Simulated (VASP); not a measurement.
Input of a VASP 6.6.1 run:

Contents of INCAR:

```
SYSTEM = GaN
PREC = Accurate
ENCUT = 520
EDIFF = 1E-8
ISMEAR = 0
SIGMA = 0.01
LREAL = .FALSE.
LASPH = .TRUE.
NELM = 80
ALGO = Normal
ISIF = 2
LWAVE = .FALSE.
LCHARG = .FALSE.
METAGGA = R2SCAN
LMIXTAU = .TRUE.
LCALCEPS = .TRUE.
```

Contents of KPOINTS:

```
Automatic mesh
0
G
  9 9 4
  0 0 0
```

Contents of POSCAR:

```
GaN
1.0
    3.1831493761      0.0000000000      0.0000000000
   -1.5915746880      2.7566882238      0.0000000000
    0.0000000000      0.0000000000      5.0799527247
Ga N
2 2
Direct
    0.3333333333      0.6666666667     -0.0026894077
    0.6666666667      0.3333333333      0.4973105923
    0.3333333333      0.6666666667      0.3776894077
    0.6666666667      0.3333333333      0.8776894077
```

Potentials or basis: VASP PAW PBE potentials, release 64 (Ga_d, N).

Run with:

```sh
$ cat potpaw_PBE.64/Ga_d/POTCAR potpaw_PBE.64/N/POTCAR > POTCAR
$ mpirun -np 1 vasp_std > vasp.out
```

Problem. What does it give for the electronic dielectric tensor (diagonal)?

Solution. 5.25, 5.25, 5.29.

Problem. Estimate the Born charges (mean of the diagonal).

Solution. Ga +2.67; N -2.67 e.

Problem. Predict the band gap on the k mesh.

Solution. 2.47 eV.

Dipole moments of the cell (e·Å, modulo the quantum; the electronic one includes what the last applied field induces): ionic 0.000, 0.000, 39.151; electronic 0.000, 0.000, -4.996

Caveat: the cell differs from its parent crystal (uniaxial z strain -2.0%).

Cost: the VASP run behind this (4 atoms in its input) needed 53 min on one MPI rank of Intel Xeon Platinum 8488C (Sapphire Rapids). The host was shared with other jobs.

Refining the calculation:

The output of the VASP run above holds a warning:

```
One or more components of EFIELD_PEAD are too large for comfort. In
all probability, you are too near to the onset of Zener tunneling.
Possible SOLUTIONS:
) Choose a smaller electric field.
) Use a less dense grid of k-points.
```

The finite field is too strong for this gap and k mesh. Near the onset of Zener tunnelling the polarised state is no longer stable, and the response needn't be linear. A weaker field also needs a tight EDIFF, as the signal shrinks with it.

The run was repeated with this line in the INCAR, and nothing else changed:

```
EFIELD_PEAD = 0.002 0.002 0.002
```

The warning no longer appears.

|  | first run | second run |
| --- | --- | --- |
| electronic dielectric constant, mean of the diagonal | 5.27 | 5.26 |
| largest Born charge in size, mean of the diagonal (e) | 2.67 | 2.71 |

With the change the largest Born charge rises by 0.04 e. The weaker field's signal is nearer the noise of the electronic convergence, so the difference is a guide to the uncertainty rather than a correction.

Both runs used VASP 6.6.1, the later one in a build with local bug fixes that don't change this comparison. The second took 46 min on one core of an Intel Xeon Platinum 8259CL, on a shared host.
